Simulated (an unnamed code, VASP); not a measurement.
# Sb in two plane-wave programs, part 2 of 2

Wanted: the spread between two codes on one cell, functional and k mesh. The cell is taken from a series of runs on this material, whose earlier steps may have relaxed, scaled, displaced or heated it; both programs get it as it stands.

VASP 6.6.1 and the unnamed code.

So far: The structure; VASP: zone-centre phonons, PBE, pair 1; the unnamed code: zone-centre phonons, PBE, pair 1.

## (4) Side by side

Known differences besides the potentials themselves: fixed occupations in the unnamed code, narrow Gaussian smearing in VASP; the unnamed code cuts the interaction across the vacuum, VASP repeats the sheet with a dipole correction (LDIPOL); the data sets hold 30 valence electrons in the unnamed code (on its PAW soft_1 files) and 10 in VASP; the cutoff is 420 eV in the unnamed code and 500 eV in VASP. Total energies have different zeros and are not compared.

Both answers:

```csv
quantity,unnamed code,VASP,difference
optical mode 1 (cm⁻¹),156.3,158.2,-1.22 %
optical mode 2 (cm⁻¹),158.0,159.9,-1.17 %
optical mode 3 (cm⁻¹),195.8,199.2,-1.73 %
```

Modes are paired by rising frequency, not by their patterns, so a pair may set unlike modes beside each other; they are those without the splitting of longitudinal modes. Where the cell holds vacuum, a pressure given here is an average over it and none of the material.

## (5) the unnamed code: zone-centre phonons, PBE, pair 2

Second derivatives magnify differences that forces hide, and they need a tight electronic threshold.

The cell is taken from a series of runs on this material, whose earlier steps may have relaxed, scaled, displaced or heated it; both programs get it as it stands.

input.yaml

```yaml
crystal:
  lattice:
    - [4.1232575468, 0.0, 0.0]
    - [-2.0616287734, 3.6422626975, 0.0]
    - [0.0, 0.0, 27.08]
  atoms:
    - { symbol: Sb, position: [0.334200415, 0.6684008301, 0.399161364] }
    - { symbol: Sb, position: [0.665799585, 0.3315991699, 0.3393910732] }
  periodic: [true, true, false]
kpoints:
  mp_grid: { grid: [9, 9, 1] }
hamiltonian:
  xc: pbe
  pseudopotentials: { kind: paw, paw: { folder: soft_1 } }
scf:
  occupations: { method: fixed }
output:
  eigenvalues: true
phonons:
  method: dfpt
```

Launch:

```
$ dft run input.yaml --threads 4 --pin off --max-ram 16384MiB --backend cpu --events-out ev --progress --plain --runs-dir out
```

Numbers of over 12 decimals in the logs are rounded to 6 here.

The program printed:

```text
[...]
Crystal: 2 atoms, lattice volume = 406.687 Å³
Basis set: ecut = 420 eV, 7829 PW (Γ), exchange–correlation on 60×60×384 points (8 copies of the dense FFT grid, shifted against one another)
Bands: 19, of which v1, the nominal top of the filled ones, is band 15 counted from 1 (14 counted from 0)
Symmetry: 4 space group operations
[...]
k-point 2: bands = [... 11 lower, -11.2762, -7.2438, -5.6337, -5.3196, -3.3228, -1.4850, -1.4458, -0.0502]
  k-point 24: bands = [... 11 lower, -12.0363, -7.5203, -7.4374, -5.6455, -2.5143, -2.3627, -1.2161, 0.7994]
[...]
ASR residual: 1.678e-4 → 0.000e0 eV/Å²; symmetrization residual: 2.012e-5 eV/Å²
[...]
ASR residual per site (eV/Å²): 1.45e-4 1.68e-4
  Γ frequencies (cm⁻¹): 0.00 0.00 0.00 156.27 158.01 195.77
[...]
[key lines of the parts left out:]
SCF converged after 9 iterations
Free energy (F): -12968.986388 eV
Fermi energy:    -4.881674 eV
```

Wall time 37 s (4 threads of Arm Neoverse V1, shared host); peak memory 1.1 GiB.

## (6) VASP: zone-centre phonons, PBE, pair 2

The same cell, functional and mesh now go to VASP, with its own data sets.

INCAR

```
SYSTEM = Sb
PREC = Accurate
ENCUT = 500
EDIFF = 1E-08
NELM = 120
ISMEAR = 0
SIGMA = 0.01
LREAL = .FALSE.
ALGO = Normal
GGA = PE
NBANDS = 11
LORBIT = 11
LWAVE = .FALSE.
LCHARG = .FALSE.
ISIF = 2
LDIPOL = .TRUE.
IDIPOL = 3
DIPOL = 0.5 0.5 0.369
LVHAR = .TRUE.
IBRION = 8
LASPH = .TRUE.
GGA_COMPAT = .FALSE.
EFERMI = MIDGAP
NELMDL = -8
KPAR = 2
```

POSCAR

```
Sb
1.0
    4.1232575468      0.0000000000      0.0000000000
   -2.0616287734      3.6422626975      0.0000000000
    0.0000000000      0.0000000000     27.0800000000
Sb
2
Direct
    0.3342004152      0.6684008302      0.3991613640
    0.6657995850      0.3315991700      0.3393910732
```

KPOINTS

```
Automatic mesh
0
Gamma
9 9 1
0 0 0
```

The projector-augmented-wave data sets are Sb (PBE family, release 64).

Launch:

```
$ mpirun -np 2 vasp_std
```

The program printed:

```text
[... set-up lines as in an earlier step ...]
 entering main loop
       N       E                     dE             d eps       ncg     rms          rms(c)
DAV:   1     0.545341264907E+02    0.54534E+02   -0.23681E+03   550   0.526E+02
DAV:   2    -0.291125737369E+01   -0.57445E+02   -0.52462E+02   859   0.858E+01
DAV:   3    -0.805033247681E+01   -0.51391E+01   -0.51190E+01   804   0.333E+01
DAV:   4    -0.813807559496E+01   -0.87743E-01   -0.87718E-01   701   0.501E+00
[...]
DAV:  24    -0.809834090492E+01   -0.58339E-07    0.13692E-10   734   0.592E-05    0.495E-06
DAV:  25    -0.809834091971E+01   -0.14795E-07    0.76093E-10   547   0.238E-05    0.137E-06
DAV:  26    -0.809834092378E+01   -0.40690E-08    0.83149E-10   422   0.102E-05
   1 F= -.80983409E+01 E0= -.80983409E+01  d E =0.000000E+00
 Linear response reoptimize wavefunctions to high precision
DAV:   1    -0.809834092443E+01   -0.64887E-09    0.83835E-10   576   0.455E-06
DAV:   2    -0.809834092440E+01    0.28876E-10    0.85338E-10   431   0.108E-06
 Linear response DOF=           3
 Linear response progress:
[...]
RMM:   9    -0.233781499032E-01    0.73497E-07   -0.28524E-09  1042   0.108E-04    0.136E-05
RMM:  10    -0.233782016815E-01   -0.51778E-07   -0.11704E-09  1023   0.463E-05    0.261E-06
RMM:  11    -0.233782016996E-01   -0.18106E-10   -0.34165E-10  1065   0.135E-05    0.145E-06
 first order change of Fermi-energy   0.85770E+00
 force on displaced ion       1 direction 2 :  -0.000  -5.604  -0.121
 Linear response progress:
  Degree of freedom:   3/  3
       N       E                     dE             d eps       ncg     rms          rms(c)
RMM:   1    -0.398057083084E-01   -0.39806E-01    0.11290E-02  1138   0.103E+00
RMM:   2    -0.389571603038E-01    0.84855E-03   -0.15462E-03  1016   0.232E-01    0.123E-01
RMM:   3    -0.371898180824E-01    0.17673E-02   -0.28736E-03  1016   0.173E-01    0.720E-02
RMM:   4    -0.368930391739E-01    0.29678E-03   -0.16687E-04   980   0.582E-02    0.362E-02
[...]
RMM:  22    -0.369937232680E-01   -0.55364E-07   -0.64472E-09   932   0.346E-06    0.448E-07
RMM:  23    -0.369937390465E-01   -0.15779E-07   -0.86869E-09   772   0.131E-06    0.557E-07
RMM:  24    -0.369937401106E-01   -0.10641E-08   -0.57722E-09   785   0.138E-06    0.164E-07
 first order change of Fermi-energy   0.22056E+01
 force on displaced ion       1 direction 3 :   0.000  -0.123  -8.884
 Linear response finished
```

Parts of OUTCAR (step 6):

```text
  Total       -0.0811409     -0.5382895      0.1302575      0.0000000      0.0000552      0.0000000
  in kB       -0.3196614     -2.1206360      0.5131601      0.0000000      0.0002175      0.0000000
  external PRESSURE =      -0.6423791 kB  Pullay stress =       0.0000000 kB

 POSITION                                       TOTAL-FORCE (eV/Angst)
 -----------------------------------------------------------------------------------
      0.00000      2.43449     10.80929         0.000000     -0.000145      0.081597
      2.06163      1.20777      9.19071         0.000000      0.000145     -0.081597
 -----------------------------------------------------------------------------------
    total drift:                               -0.000000      0.000000      0.000003

[... 1 part as in an earlier step ...]

[... 1 further part left out ...]
```

## (7) Side by side

What differs besides the data sets and the points named for the pairs above, as far as they apply: the data sets hold 30 valence electrons in the unnamed code (on its PAW soft_1 files) and 10 in VASP. Total energies have different zeros and are not compared.

Both answers:

```csv
quantity,unnamed code,VASP,difference
optical mode 1 (cm⁻¹),156.3,158.1,-1.19 %
optical mode 2 (cm⁻¹),158.0,159.9,-1.20 %
optical mode 3 (cm⁻¹),195.8,199.3,-1.75 %
```

Modes are paired by rising frequency, not by their patterns, so a pair may set unlike modes beside each other; they are those without the splitting of longitudinal modes. Where the cell holds vacuum, a pressure given here is an average over it and none of the material.

## (8) the unnamed code: zone-centre phonons, PBE, pair 3

Second derivatives magnify differences that forces hide, and they need a tight electronic threshold.

The cell is taken from a series of runs on this material, whose earlier steps may have relaxed, scaled, displaced or heated it; both programs get it as it stands.

input.yaml, the sections that differ from step 5:

```yaml
crystal:
  lattice:
    - [4.2469552732, 0.0, 0.0]
    - [-2.1234776366, 3.5708457818, 0.0]
    - [0.0, 0.0, 27.08]
  atoms:
    - { symbol: Sb, position: [0.3319884067, 0.6639768134, 0.3990249117] }
    - { symbol: Sb, position: [0.6680115933, 0.3360231866, 0.3395275255] }
  periodic: [true, true, false]
# kpoints, hamiltonian, scf, output, phonons: as in step 5
```

Launch:

```
$ dft run input.yaml --threads 4 --pin off --max-ram 16384MiB --backend cpu --events-out ev --progress --plain --runs-dir out
```

The program printed:

```text
[...]
Crystal: 2 atoms, lattice volume = 410.674 Å³
Basis set: ecut = 420 eV, 7955 PW (Γ), exchange–correlation on 60×60×384 points (8 copies of the dense FFT grid, shifted against one another)
Bands: 19, of which v1, the nominal top of the filled ones, is band 15 counted from 1 (14 counted from 0)
Symmetry: 4 space group operations
[...]
k-point 2: bands = [... 11 lower, -11.2383, -7.1402, -5.9125, -5.2624, -3.5414, -1.6032, -1.4387, -0.0190]
  k-point 24: bands = [... 11 lower, -12.0546, -7.4720, -7.4030, -5.6754, -2.5188, -2.2835, -1.0164, 0.9640]
[...]
ASR residual: 1.320e-4 → 0.000e0 eV/Å²; symmetrization residual: 1.788e-5 eV/Å²
[...]
ASR residual per site (eV/Å²): 1.32e-4 1.22e-4
  Γ frequencies (cm⁻¹): 0.00 0.00 0.00 154.78 157.44 194.50
[...]
[key lines of the parts left out:]
SCF converged after 9 iterations
Free energy (F): -12968.979658 eV
Fermi energy:    -4.903885 eV
```

Wall time 34 s (4 threads of Arm Neoverse V1, shared host); peak memory 1.2 GiB.

## (9) VASP: zone-centre phonons, PBE, pair 3

The same cell, functional and mesh now go to VASP, with its own data sets.

INCAR is that of step 6.

POSCAR

```
Sb
1.0
    4.2469552732      0.0000000000      0.0000000000
   -2.1234776366      3.5708457818      0.0000000000
    0.0000000000      0.0000000000     27.0800000000
Sb
2
Direct
    0.3319884067      0.6639768134      0.3990249117
    0.6680115933      0.3360231866      0.3395275255
```

KPOINTS is that of step 6.

Launch:

```
$ mpirun -np 2 vasp_std
```

The program printed:

```text
[... set-up lines as in an earlier step ...]
 entering main loop
       N       E                     dE             d eps       ncg     rms          rms(c)
DAV:   1     0.551655251106E+02    0.55166E+02   -0.24298E+03   550   0.535E+02
DAV:   2    -0.312158257920E+01   -0.58287E+02   -0.52217E+02   887   0.830E+01
DAV:   3    -0.804629909984E+01   -0.49247E+01   -0.49130E+01   792   0.330E+01
DAV:   4    -0.812990199866E+01   -0.83603E-01   -0.83574E-01   676   0.510E+00
[...]
DAV:  24    -0.809137161395E+01   -0.53551E-07    0.22045E-10   707   0.560E-05    0.466E-06
DAV:  25    -0.809137163315E+01   -0.19198E-07    0.69784E-10   542   0.278E-05    0.146E-06
DAV:  26    -0.809137163637E+01   -0.32224E-08    0.82568E-10   428   0.838E-06
   1 F= -.80913716E+01 E0= -.80913716E+01  d E =0.000000E+00
 Linear response reoptimize wavefunctions to high precision
DAV:   1    -0.809137163725E+01   -0.87596E-09    0.83671E-10   518   0.484E-06
DAV:   2    -0.809137163721E+01    0.37289E-10    0.84952E-10   464   0.122E-06
 Linear response DOF=           3
 Linear response progress:
[...]
RMM:   9    -0.232285586961E-01    0.84350E-07   -0.58166E-10  1040   0.110E-04    0.134E-05
RMM:  10    -0.232286233067E-01   -0.64611E-07   -0.96128E-10  1021   0.442E-05    0.350E-06
RMM:  11    -0.232286191640E-01    0.41427E-08   -0.11501E-10  1055   0.148E-05    0.124E-06
 first order change of Fermi-energy  -0.49548E+00
 force on displaced ion       1 direction 2 :   0.000  -5.692   0.194
 Linear response progress:
  Degree of freedom:   3/  3
       N       E                     dE             d eps       ncg     rms          rms(c)
RMM:   1    -0.395764179259E-01   -0.39576E-01    0.11584E-02  1135   0.103E+00
RMM:   2    -0.387805900334E-01    0.79583E-03   -0.15152E-03  1014   0.230E-01    0.123E-01
RMM:   3    -0.370426566268E-01    0.17379E-02   -0.29036E-03  1017   0.172E-01    0.714E-02
RMM:   4    -0.367442839023E-01    0.29837E-03   -0.15706E-04   983   0.578E-02    0.359E-02
[...]
RMM:  22    -0.368431861870E-01   -0.53277E-07    0.37736E-09   934   0.352E-06    0.442E-07
RMM:  23    -0.368432016343E-01   -0.15447E-07    0.53545E-09   791   0.157E-06    0.577E-07
RMM:  24    -0.368432020476E-01   -0.41329E-09    0.17726E-09   780   0.141E-06    0.175E-07
 first order change of Fermi-energy   0.22193E+01
 force on displaced ion       1 direction 3 :   0.000   0.191  -8.755
 Linear response finished
```

Parts of OUTCAR (step 9):

```text
  Total       -0.7907539     -0.1540207      0.1276543      0.0000000     -0.0015809      0.0000000
  in kB       -3.0849953     -0.6008861      0.4980222      0.0000000     -0.0061677      0.0000000
  external PRESSURE =      -1.0626198 kB  Pullay stress =       0.0000000 kB

 POSITION                                       TOTAL-FORCE (eV/Angst)
 -----------------------------------------------------------------------------------
      0.00000      2.37096     10.80559         0.000000     -0.000882      0.080392
      2.12348      1.19989      9.19441         0.000000      0.000882     -0.080392
 -----------------------------------------------------------------------------------
    total drift:                               -0.000000      0.000000      0.000003

[... 1 part as in an earlier step ...]

[... 1 further part left out ...]
```

## (10) Differences

What differs besides the data sets and the points named for the pairs above, as far as they apply: the data sets hold 30 valence electrons in the unnamed code (on its PAW soft_1 files) and 10 in VASP. Total energies have different zeros and are not compared.

The two programs side by side:

```csv
quantity,unnamed code,VASP,difference
optical mode 1 (cm⁻¹),154.8,156.7,-1.20 %
optical mode 2 (cm⁻¹),157.4,159.3,-1.16 %
optical mode 3 (cm⁻¹),194.5,197.9,-1.72 %
```

Modes are paired by rising frequency, not by their patterns, so a pair may set unlike modes beside each other; they are those without the splitting of longitudinal modes. Where the cell holds vacuum, a pressure given here is an average over it and none of the material.

## (11) Summary of results

```
r.m.s. difference of the optical zone-centre modes, each program's sorted by frequency (zone-centre phonons, PBE, pair 1) : 2.5 cm⁻¹
difference in optical mode 3 (zone-centre phonons, PBE, pair 1)                                                           : -1.7 %
r.m.s. difference of the optical zone-centre modes, each program's sorted by frequency (zone-centre phonons, PBE, pair 2) : 2.5 cm⁻¹
difference in optical mode 3 (zone-centre phonons, PBE, pair 2)                                                           : -1.8 %
r.m.s. difference of the optical zone-centre modes, each program's sorted by frequency (zone-centre phonons, PBE, pair 3) : 2.5 cm⁻¹
difference in optical mode 3 (zone-centre phonons, PBE, pair 3)                                                           : -1.7 %
```

The r.m.s. difference of the optical zone-centre modes, each program's sorted by frequency is 2.5 cm⁻¹ (zone-centre phonons, PBE, pair 1). The data sets hold unlike numbers of valence electrons (30 in the unnamed code and 10 in VASP), so part of the differences may come from the potentials. Among the rows given in per cent, the largest difference of the zone-centre phonons, PBE, pair 1 pair is in optical mode 3, -1.7 %. Among the rows given in per cent, the largest difference of the zone-centre phonons, PBE, pair 2 pair is in optical mode 3, -1.8 %. Among the rows given in per cent, the largest difference of the zone-centre phonons, PBE, pair 3 pair is in optical mode 3, -1.7 %. 1 further pair of this series is not shown here. Such differences can come from data sets, numerical settings and the points named under the comparisons, not from the functional's error against experiment.

## Rerun: the dipole correction in a response run

The input of VASP's phonon run in step 9 combines linear response (IBRION = 8) with the dipole correction (LDIPOL). VASP doesn't warn of that, but in this version the combination can spoil the modes that move atoms along the normal.

The rerun leaves the dipole correction out. Changes to INCAR:

```diff
-LDIPOL = .TRUE.
-IDIPOL = 3
-DIPOL = 0.5 0.5 0.369
-LVHAR = .TRUE.
-KPAR = 2
+KPAR = 4
```

KPAR shares the k points among the ranks. Before and after:

| run | LDIPOL |
| --- | --- |
| first run | on |
| rerun | off |
| finite displacements | on |

The modes in cm⁻¹, with imaginary ones negative and each column sorted, so that a row need not be the same vibration throughout:

| no. | first run | rerun | finite displacements | unnamed code, unchanged |
| --- | --- | --- | --- | --- |
| 1 | 0.0 | 0.0 | 0.0 | 0.0 |
| 2 | 0.0 | 0.0 | 0.0 | 0.0 |
| 3 | 0.0 | 0.0 | 0.0 | 0.0 |
| 4 | 156.7 | 156.6 | 156.6 | 154.8 |
| 5 | 159.3 | 159.3 | 159.3 | 157.4 |
| 6 | 197.9 | 197.8 | 197.8 | 194.5 |

Finite displacements (IBRION = 6) are an independent check, and do work with the dipole correction. Row by row, the rerun and that check differ by at most 0.1 cm⁻¹. The first run was on 2 MPI ranks of AMD EPYC 7R43 (Zen 3), shared host. The new runs used another build of VASP 6.6.1, on 4 MPI ranks of AMD EPYC (Zen 3) in a virtual machine, shared host.

Other runs of this study shared this setting, and were rerun too (modes are numbered from the lowest):

| run | quantity | first | rerun |
| --- | --- | --- | --- |
| PBE phonon run, first cell vector 4.206 Å | mode 4 (cm⁻¹) | 158.2 | 158.2 |
|  | mode 5 (cm⁻¹) | 159.9 | 159.9 |
| PBE phonon run, first cell vector 4.123 Å (step 6) | mode 4 (cm⁻¹) | 158.1 | 158.1 |
|  | mode 5 (cm⁻¹) | 159.9 | 159.9 |

Row by row, the first run and the rerun differ by at most 0.2 cm⁻¹. Row by row, the rerun and the unnamed code differ by at most 3.3 cm⁻¹. The other numbers above are still those of the first settings.

[Lines on the potential files, build, host, timing and source positions are cut from VASP's logs without a mark.]

[Logs are printed without paths, hosts, clocks, repeated set-up lines and the standing remarks that a program may print on its own settings, such as how far it seeks lower states.]

[Hosts, paths, dates, database ids (printed as entryN), source tags and the programs' standing remarks are cut or masked in the printed files.]

[VASP runs that did not converge can be left out without a line of their own.]
